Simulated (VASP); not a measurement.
# SnO2 (Fm-3m) in VASP: G0W0 quasiparticle levels with PBE

Aim: the G0W0 quasiparticle levels of SnO2 with PBE.

Program: VASP 6.6.1. These are calculated values, not measurements. Logs are shortened: lines on timing, memory, paths and dates and some standing lists are left out, and cuts for length are marked.

### 1 The cell of the first run

It takes space group Fm-3m (No. 225, cubic). The conventional cell has a = 5.067 Å, b = 5.067 Å, c = 5.067 Å, α = 90.00°, β = 90.00°, γ = 90.00°. Sn (site symmetry m-3m) has 8 O at 2.19 Å within 2.9 Å. O (site symmetry -43m) has 4 Sn at 2.19 Å and 6 O at 2.53 Å within 2.9 Å.

### 2 G0W0 quasiparticle levels, PBE

File POSCAR:

```
SnO2
1.0
    0.0000000000      2.5334669701      2.5334669701
    2.5334669701      0.0000000000      2.5334669701
    2.5334669701      2.5334669701      0.0000000000
Sn O
1 2
Direct
    0.0000000000      0.0000000000      0.0000000000
    0.2500000000      0.2500000000      0.2500000000
    0.7500000000      0.7500000000      0.7500000000
```

File INCAR.step1:

```
SYSTEM = SnO2
PREC = Accurate
ENCUT = 500
EDIFF = 1E-8
ISMEAR = 0
SIGMA = 0.01
LREAL = .False.
LASPH = .True.
NELM = 80
ALGO = Normal
LWAVE = .True.
LCHARG = .False.
GGA = PE
```

File INCAR.step2:

```
SYSTEM = SnO2
PREC = Accurate
ENCUT = 500
EDIFF = 1E-8
ISMEAR = 0
SIGMA = 0.01
LREAL = .False.
LASPH = .True.
NELM = 1
ALGO = Exact
LWAVE = .True.
LCHARG = .False.
GGA = PE
NBANDS = 65
LOPTICS = .True.
ISTART = 1
```

File INCAR.step3:

```
SYSTEM = SnO2
PREC = Accurate
ENCUT = 500
EDIFF = 1E-8
ISMEAR = 0
SIGMA = 0.01
LREAL = .False.
LASPH = .True.
ALGO = EVGW0
LWAVE = .False.
LCHARG = .False.
GGA = PE
NELMGW = 1
NBANDS = 65
ENCUTGW = 80.0
NOMEGA = 48
PRECFOCK = Fast
ISTART = 1
NBANDSGW = 21
```

File KPOINTS:

```
regular mesh
0
Gamma
  4 4 4
  0 0 0
```

Potentials or basis: VASP PAW PBE potentials, release 64 (Sn_d_GW, O_GW).

Run with:

```bash
$ cat potpaw_PBE.64/Sn_d_GW/POTCAR potpaw_PBE.64/O_GW/POTCAR > POTCAR
$ cp INCAR.step1 INCAR
$ mpirun -np 1 vasp_std > vasp.out
$ cp INCAR.step2 INCAR
$ mpirun -np 1 vasp_std > vasp.out
$ cp INCAR.step3 INCAR
$ mpirun -np 1 vasp_std > vasp.out
```

OUTCAR:

```text
SYSTEM = SnO2
   PREC = Accurate
   ENCUT = 500
   EDIFF = 1E-8
   ISMEAR = 0
   LREAL = .False.
   LASPH = .True.
   GGA = PE
   NELMGW = 1
   ENCUTGW = 80.0
   PRECFOCK = Fast
   ISTART = 1

 ion  position               nearest neighbor table
   1  0.000  0.000  0.000-   3 2.19   3 2.19   3 2.19   2 2.19   3 2.19   2 2.19   2 2.19   2 2.19

   2  0.250  0.250  0.250-   1 2.19   1 2.19   1 2.19   1 2.19
   3  0.750  0.750  0.750-   1 2.19   1 2.19   1 2.19   1 2.19

  LATTYP: Found a face centered cubic cell.
 ALAT       =     5.0669339402

  Lattice vectors:

 A1 = (   0.0000000000,   2.5334669701,   2.5334669701)
 A2 = (   2.5334669701,   0.0000000000,   2.5334669701)
 A3 = (   2.5334669701,   2.5334669701,   0.0000000000)

Analysis of symmetry for initial positions (statically):
=====================================================================
 Subroutine PRICEL returns:
 Original cell was already a primitive cell.

 Routine SETGRP: Setting up the symmetry group for a
 face centered cubic supercell.

 Subroutine GETGRP returns: Found 48 space group operations
 (whereof 48 operations were pure point group operations)
 out of a pool of 48 trial point group operations.

The static configuration has the point symmetry O_h .

Analysis of symmetry for dynamics (positions and initial velocities):
=====================================================================
 Subroutine PRICEL returns:
 Original cell was already a primitive cell.

 Routine SETGRP: Setting up the symmetry group for a
 face centered cubic supercell.

 Subroutine GETGRP returns: Found 48 space group operations
 (whereof 48 operations were pure point group operations)
 out of a pool of 48 trial point group operations.

The dynamic configuration has the point symmetry O_h .

 Subroutine INISYM returns: Found 48 space group operations
 (whereof 48 operations are pure point group operations),
 and found     1 'primitive' translations

----------------------------------------------------------------------------------------

                                     Primitive cell

  volume of cell :      32.5219

  direct lattice vectors                    reciprocal lattice vectors
     0.000000000  2.533466970  2.533466970    -0.197358010  0.197358010  0.197358010
     2.533466970  0.000000000  2.533466970     0.197358010 -0.197358010  0.197358010
     2.533466970  2.533466970  0.000000000     0.197358010  0.197358010 -0.197358010

  length of vectors
     3.582863349  3.582863349  3.582863349     0.341834101  0.341834101  0.341834101

  position of ions in fractional coordinates (direct lattice)
     0.000000000  0.000000000  0.000000000
     0.250000000  0.250000000  0.250000000
     0.750000000  0.750000000  0.750000000

  ion indices of the primitive-cell ions
   primitive index   ion index
                 1           1
                 2           2
                 3           3

----------------------------------------------------------------------------------------

 KPOINTS: regular mesh

Automatic generation of k-mesh.
 Grid dimensions read from file:
 generate k-points for:    4    4    4

 Generating k-lattice:

  Cartesian coordinates                     Fractional coordinates (reciprocal lattice)
    -0.049339503  0.049339503  0.049339503     0.250000000  0.000000000  0.000000000
     0.049339503 -0.049339503  0.049339503     0.000000000  0.250000000  0.000000000
     0.049339503  0.049339503 -0.049339503     0.000000000  0.000000000  0.250000000

  Length of vectors
     0.085458525  0.085458525  0.085458525

  Shift w.r.t. Gamma in fractional coordinates (k-lattice)
     0.000000000  0.000000000  0.000000000

 Subroutine IBZKPT returns following result:
 ===========================================

 Found      8 irreducible k-points:

 Following reciprocal coordinates:
            Coordinates               Weight
  0.000000  0.000000  0.000000      1.000000
  0.250000  0.000000  0.000000      8.000000
  0.500000  0.000000  0.000000      4.000000
  0.250000  0.250000  0.000000      6.000000
  0.500000  0.250000  0.000000     24.000000
 -0.250000  0.250000  0.000000     12.000000
  0.500000  0.500000  0.000000      3.000000
 -0.250000  0.500000  0.250000      6.000000
   k-points           NKPTS =      8   k-points in BZ     NKDIM =     64   number of bands    NBANDS=     65
   number of dos      NEDOS =    301   number of ions     NIONS =      3
   total plane-waves  NPLWV =  21952
   dimension x,y,z NGX =    28 NGY =   28 NGZ =   28
   dimension x,y,z NGXF=    56 NGYF=   56 NGZF=   56
   ions per type =               1   2
   NGX,Y,Z   is equivalent  to a cutoff of  12.99, 12.99, 12.99 a.u.
   NGXF,Y,Z  is equivalent  to a cutoff of  25.98, 25.98, 25.98 a.u.
 SYSTEM =  SnO2
   PREC   = accura    normal or accurate (medium, high low for compatibility)
   ISTART =      1    job   : 0-new  1-cont  2-samecut
   ICHARG =      0    charge: 1-file 2-atom 10-const
   ISPIN  =      1    spin polarized calculation?
   LNONCOLLINEAR =      F non collinear calculations
   LSORBIT =      F    spin-orbit coupling
   LASPH  =      T    aspherical Exc in radial PAW
   ENCUT  =  500.0 eV  36.75 Ry    6.06 a.u.   6.53  6.53  6.53*2*pi/ulx,y,z
   NELM   =     60;   NELMIN=  2; NELMDL=  0     # of ELM steps
   EDIFF  = 0.1E-07   stopping-criterion for ELM
   LREAL  =      F    real-space projection
   EDIFFG = 0.1E-06   stopping-criterion for IOM
   NSW    =      0    number of steps for IOM
   IBRION =     -1    ionic relax: 0-MD 1-quasi-New 2-CG
   NFREE  =      0    steps in history (QN), initial steepest desc. (CG)
   ISIF   =      0    stress and relaxation
   ISYM   =      3    0-nonsym 1-usesym 2-fastsym
   POTIM  = 0.5000    time-step for ionic-motion
   TEBEG  =    0.0;   TEEND  =   0.0 temperature during run
   PSTRESS=    0.0 pullay stress
   NELECT =      26.0000    total number of electrons
   NUPDOWN=      -1.0000    fix difference up-down
   EMIN   =  10.00;   EMAX   =-10.00  energy-range for DOS
   EFERMI =   0.00;   METHOD = LEGACY
   ISMEAR =     0;   SIGMA  =   0.01  broadening in eV -4-tet -1-fermi 0-gaus
   EFERMI_NEDOS =   21; number of points for ismear=-14 and -15
   IALGO  =     38    algorithm
   IMIX   =      4    mixing-type and parameters
     AMIX     =   0.40;   BMIX     =  1.00
     AMIX_MAG =   1.60;   BMIX_MAG =  1.00
  volume/ion in A,a.u.               =      10.84        73.16
  Fermi-wavevector in a.u.,A,eV,Ry     =   1.519407  2.871262 31.410365  2.308597
  Thomas-Fermi vector in A             =   2.628397
   LORBIT       =      0    0 simple, 1 ext, 2 COOP (PROOUT), +10 PAW based schemes
   GGA     = PE    functional components
   LHFCALC =     T    Hartree Fock is set to
   PRECFOCK=fast      Normal, Fast or Accurate (Low or Medium for compatibility)
   ENCUT4O =  -1.0   cutoff for four orbital integrals eV
   NKREDX  =     1    reduce k-point grid by
   NKREDY  =     1    reduce k-point grid by
   NKREDZ  =     1    reduce k-point grid by
   AEXX    =    1.0000 exact exchange contribution
   HFSCREEN=    0.0000 screening length (either q_TF or 0.3 A-1)
   HFSCREENC=   0.0000 screening length for correlation (either q_TF or 0.3 A-1)
   ENCUTFOCK=  -1.0 apply spherical cutoff to Coloumb kernel
   IVDW    =     0    specifies the selected vdW correction
   LEPSILON=     F    determine dielectric tensor
   LRPA    =     F    only Hartree local field effects (RPA)
   LRPAFORCE           =     F    calculate RPA forces
   ENCUTGW             =  80.0    cutoff for response function in eV
   ENCUTGWSOFT         =  64.0    soft cutoff for Coulomb kernel in GW response function in eV
   ENCUTLF             =  -1.0    cutoff for local field effects
   NELMGW              =     1    number of iterations in solving QP/BSE equation
   NELMHF              =     1    number of iterations in the inner HF iteration
   NKREDLFX            =     1    NKREDLFY  =   1   NKREDLFZ  =   1
 non-spin polarized calculation
 Gauss-broadening in eV      SIGMA  =   0.01
  energy-cutoff  :      500.00
  volume of cell :       32.52
 maximum number of plane-waves:       869
 NGX is ok and might be reduce to    28
  NGX = 16; NGY = 16; NGZ = 16
   NGX = 13   NGY = 13   NGZ = 13
 maximum number of plane-waves:        59
 NGX is ok and might be reduce to    14

 QP shifts <psi_nk| G(iteration)W_0 |psi_nk>: iteration 1
 for sc-GW calculations column KS-energies equals QP-energies in previous step
 and V_xc(KS)=  KS-energies - (<T + V_ion + V_H > + <T+V_H+V_ion>^1  + <V_x>^1)

 k-point   1 :       0.0000    0.0000    0.0000
  band No.  KS-energies  QP-energies   sigma(KS)   V_xc(KS)     V^pw_x(r,r')   Z            occupation Imag(sigma)

      1     -14.5372     -17.3084     -21.1757     -17.4345     -27.2831       0.7407       2.0000       0.6321
      2     -14.5372     -17.3084     -21.1757     -17.4345     -27.2831       0.7407       2.0000       0.6321
      3     -14.5372     -17.3084     -21.1757     -17.4345     -27.2831       0.7407       2.0000       0.6321
      4     -14.3827     -17.0869     -21.1180     -17.4573     -27.0375       0.7387       2.0000       0.5082
      5     -14.3827     -17.0869     -21.1180     -17.4573     -27.0375       0.7387       2.0000       0.5082
      6     -13.6658     -14.6529     -19.2011     -17.6400     -29.3969       0.6323       2.0000       1.5095
[... 13 lines left out ...]
     20      21.3756      22.1703     -10.0858     -11.0892      -4.9775       0.7920       0.0000      -0.2133
     21      28.3433      29.7802     -10.7857     -12.6187      -4.6571       0.7839       0.0000      -0.8104

 k-point   2 :       0.2500    0.0000    0.0000
  band No.  KS-energies  QP-energies   sigma(KS)   V_xc(KS)     V^pw_x(r,r')   Z            occupation Imag(sigma)

      1     -14.7848     -17.3254     -20.9758     -17.4833     -27.6352       0.7275       2.0000       0.7235
      2     -14.5013     -17.2702     -21.1858     -17.4508     -27.2704       0.7414       2.0000       0.6147
      3     -14.5013     -17.2702     -21.1858     -17.4508     -27.2704       0.7414       2.0000       0.6147
      4     -14.3767     -17.0921     -21.1323     -17.4655     -27.0640       0.7405       2.0000       0.5155
      5     -14.3767     -17.0921     -21.1323     -17.4655     -27.0640       0.7405       2.0000       0.5155
      6     -12.9733     -14.0812     -19.7616     -18.0255     -29.5994       0.6382       2.0000       1.3530
[... 13 lines left out ...]
     20      22.3367      22.9721      -9.5791     -10.3994      -3.7215       0.7746       0.0000      -0.4739
     21      26.3707      27.3660      -9.9039     -11.1411      -4.0987       0.8045       0.0000      -0.6716

 k-point   3 :       0.5000    0.0000    0.0000
  band No.  KS-energies  QP-energies   sigma(KS)   V_xc(KS)     V^pw_x(r,r')   Z            occupation Imag(sigma)

      1     -15.0357     -17.4204     -20.8194     -17.5090     -27.8990       0.7204       2.0000       0.8045
      2     -14.4897     -17.2433     -21.1549     -17.4367     -27.2038       0.7406       2.0000       0.5936
      3     -14.4897     -17.2433     -21.1549     -17.4367     -27.2038       0.7406       2.0000       0.5936
      4     -14.3454     -17.0740     -21.1884     -17.5056     -27.1450       0.7409       2.0000       0.5251
      5     -14.3454     -17.0740     -21.1884     -17.5056     -27.1450       0.7409       2.0000       0.5251
      6     -11.5112     -12.6880     -20.9826     -19.1952     -30.7499       0.6584       2.0000       1.2208
[... 13 lines left out ...]
     20      21.7555      22.6325     -10.3357     -11.4516      -4.6592       0.7860       0.0000      -0.4159
     21      25.5023      26.4786     -10.7624     -11.9845      -5.0249       0.7989       0.0000      -0.5739
[... 79 lines left out ...]
      1     -15.1269     -17.5413     -20.8622     -17.5091     -27.8837       0.7201       2.0000       0.7813
      2     -14.4604     -17.1650     -21.0344     -17.3709     -26.9745       0.7382       2.0000       0.5351
      3     -14.3646     -17.1323     -21.2808     -17.5487     -27.3385       0.7416       2.0000       0.5767
      4     -14.3646     -17.1323     -21.2808     -17.5487     -27.3385       0.7416       2.0000       0.5767
      5     -14.3362     -17.0513     -21.1544     -17.4939     -27.0778       0.7418       2.0000       0.5102
      6     -11.8811     -13.0428     -20.8549     -19.0753     -30.7186       0.6528       2.0000       1.2408
[... 13 lines left out ...]
     20      23.8559      24.9290     -11.3194     -12.6765      -5.9755       0.7908       0.0000      -0.3370
     21      25.3998      26.3929      -9.4851     -10.7307      -4.0768       0.7974       0.0000      -0.3950

 k-point   8 :      -0.2500    0.5000    0.2500
  band No.  KS-energies  QP-energies   sigma(KS)   V_xc(KS)     V^pw_x(r,r')   Z            occupation Imag(sigma)

      1     -14.8283     -17.3179     -20.9826     -17.5409     -27.7536       0.7234       2.0000       0.7262
      2     -14.8283     -17.3179     -20.9826     -17.5409     -27.7536       0.7234       2.0000       0.7262
      3     -14.4286     -17.1331     -21.0670     -17.4029     -27.0018       0.7381       2.0000       0.5283
      4     -14.3650     -17.1040     -21.2049     -17.5077     -27.1972       0.7408       2.0000       0.5459
      5     -14.3650     -17.1040     -21.2049     -17.5077     -27.1972       0.7408       2.0000       0.5459
      6     -10.7248     -12.1275     -21.5834     -19.5389     -30.6443       0.6861       2.0000       1.0804
[... 13 lines left out ...]
     20      24.7172      25.9809     -11.0433     -12.6609      -5.6145       0.7812       0.0000      -0.3443
     21      24.7172      25.9809     -11.0433     -12.6609      -5.6145       0.7812       0.0000      -0.3443
```

Wall time 1.7 min (1 thread of Intel Xeon Platinum 8488C (Sapphire Rapids), shared host); peak memory 0.28 GiB.

What came out:

```yaml
Band_gap_on_the_k_mesh_mean-field_level: 0.27 eV, indirect (least direct gap 1.67 eV)
Quasiparticle_gap: 0.87 eV
Least_direct_quasiparticle_gap: 2.40 eV
```

Caveat: the k points lie up to 0.54 Å⁻¹ apart; screening cutoff and mesh are small and nothing is extrapolated, so the quasiparticle values aren't converged; spin-orbit coupling is left out, which moves the levels of the heavy elements.

Refining the calculation:

The output of the VASP run above holds a warning:

```
Automatic setting of frequency mesh for GW failed. Frequency mesh
properly not suitable for determining QP energies. Consider
increasing number of kpoints.
```

The frequency grid, with NOMEGA = 48 and OMEGAMAX left to VASP, is too coarse for a Kohn–Sham gap of 0.27 eV. The warning speaks of k-points, but it appears when OMEGAMAX/NOMEGA is more than about half the Kohn–Sham gap, and a denser frequency grid ends it on the same k mesh.

So the calculation was run again with these lines in the INCAR, and nothing else changed:

```
NOMEGA = 240
OMEGAMAX = 30
```

The warning no longer appears. A third run, with NOMEGA = 368, tests whether that is enough.

|  | first run | second run | third run |
| --- | --- | --- | --- |
| quasiparticle gap (eV) | 0.87 | 0.84 | 0.85 |
| least direct quasiparticle gap (eV) | 2.40 | 2.37 | 2.38 |

Here the coarse grid did little harm: the three values of the gap lie within 0.03 eV, and those of the direct gap within 0.03 eV. That could only be known by checking. The k mesh, the bands and the response cutoff are unchanged, so this says nothing about their convergence.

All runs used VASP 6.6.1, the later ones in a build with local bug fixes that don't change this comparison. The second took 99 s on one core of an Intel Xeon 6975P-C, on a shared host.
